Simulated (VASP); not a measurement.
**Mg9O8 (a cell with a defect): single point with PBE**

System: Mg9O8 (a cell with a defect).

```
CELL_PARAMETERS angstrom
0.00000 4.02600 4.02600
4.02600 0.00000 4.02600
4.02600 4.02600 0.00000
ATOMIC_POSITIONS crystal
Mg 0.98913 0.00734 0.00138
Mg 0.12360 0.95830 0.45968
Mg 0.98916 0.50219 0.00133
Mg 0.98877 0.50155 0.50821
Mg 0.48565 0.98872 0.03688
Mg 0.48622 0.98862 0.48931
Mg 0.47352 0.50812 0.01009
Mg 0.48624 0.53576 0.48930
Mg 0.70059 0.09906 0.60113
O 0.24834 0.26961 0.24139
O 0.26728 0.24395 0.74472
O 0.24844 0.74056 0.24136
O 0.24969 0.74009 0.77006
O 0.71456 0.27716 0.23133
O 0.71271 0.27867 0.77828
O 0.75589 0.74784 0.24841
O 0.71261 0.73022 0.77850
```

```json
{"Program": "VASP 6.6.1", "Task": "single point", "Functional": "PBE", "Potentials or basis": "VASP PAW PBE potentials, release 64 (Mg_sv, O)", "Cutoff": "520 eV", "k mesh": "2 × 2 × 2", "Occupations": "gaussian, width 0.05 eV", "Spin": "no spin polarisation", "Dipole correction": "no", "Further INCAR settings": "LREAL = Auto; ALGO = Normal; EDIFF = 1e-06; NBANDS = 83"}
```

```
Largest force          : 0.038 eV/Å
Band gap on the k mesh : zero (bands 69 and 70 overlap by 0.15 eV)
```

Forces in eV/Å, atoms in the order of the input:
```
Mg   0.000  0.001  0.000
Mg  -0.002  0.004  0.003
Mg   0.000 -0.001 -0.002
Mg   0.003  0.003 -0.001
Mg  -0.012  0.000  0.010
Mg   0.002  0.013  0.010
Mg   0.005 -0.008 -0.004
Mg  -0.010  0.013  0.001
Mg   0.022 -0.021 -0.024
O   -0.006 -0.005 -0.006
O    0.012 -0.016 -0.011
O    0.004 -0.008  0.007
O    0.009  0.003 -0.006
O   -0.015 -0.014  0.008
O    0.000  0.020  0.002
O   -0.009  0.002  0.010
O   -0.003  0.014  0.003
```

Levels at points of the mesh, in eV from the Fermi level:
```tsv
k point	band 67	band 68	band 69	band 70	band 71	band 72
(0.00, 0.00, 0.00)	-7.50	-7.29	-1.98	-0.17	0.68	0.69
(0.50, 0.00, 0.00)	-7.74	-7.74	-0.22	0.41	1.69	1.76
(0.00, 0.50, 0.00)	-7.68	-7.56	-0.47	0.30	1.01	1.95
(0.00, 0.00, 0.50)	-7.67	-7.56	-0.47	0.28	1.03	1.94
(0.50, 0.50, 0.50)	-7.68	-7.56	-0.47	0.30	1.01	1.95
(0.50, 0.50, 0.00)	-7.93	-7.87	-0.01	1.03	1.67	2.12
(0.00, 0.50, 0.50)	-7.94	-7.87	-0.01	1.03	1.67	2.12
(0.50, 0.00, 0.50)	-7.93	-7.88	-0.02	1.04	1.67	2.12
```

Run time: 3 min on 1 thread of Intel(R) Xeon(R) Platinum 8488C (Sapphire Rapids) (shared host), peak memory 0.27 GiB.

Caveat: the k points lie up to 0.68 Å⁻¹ apart.

Follow-up:

There is a fault in the input of the VASP run above. ENCUT = 520 eV leaves little margin over the default cutoff (ENMAX) of the Mg_sv potential. An incomplete basis shows most in the stress, where it acts as a false pressure (Pulay stress), and so also in a relaxed cell. The usual choice for stresses is about 1.3 times the largest ENMAX.

So the calculation was run again with this line in the INCAR, and nothing else changed:

```
ENCUT = 650
```

|  | first run | second run |
| --- | --- | --- |
| pressure (GPa) | 85.18 | 86.79 |
| largest force on an atom (eV/Å) | 0.038 | 0.038 |

With the change the pressure rises by 1.61 GPa. As far as this setting goes, the second run's values are the better ones. The other settings and the input cell are as before, and weren't tested.

Both runs used VASP 6.6.1, the later one in a build with local bug fixes that don't change this comparison. The second took 195 s on one core of an Intel Xeon 6975P-C, on a shared host.

The calculation was launched with:

```sh
cat potpaw_PBE.64/Mg_sv/POTCAR potpaw_PBE.64/O/POTCAR > POTCAR
mpirun -np 1 vasp_std > vasp.out
```
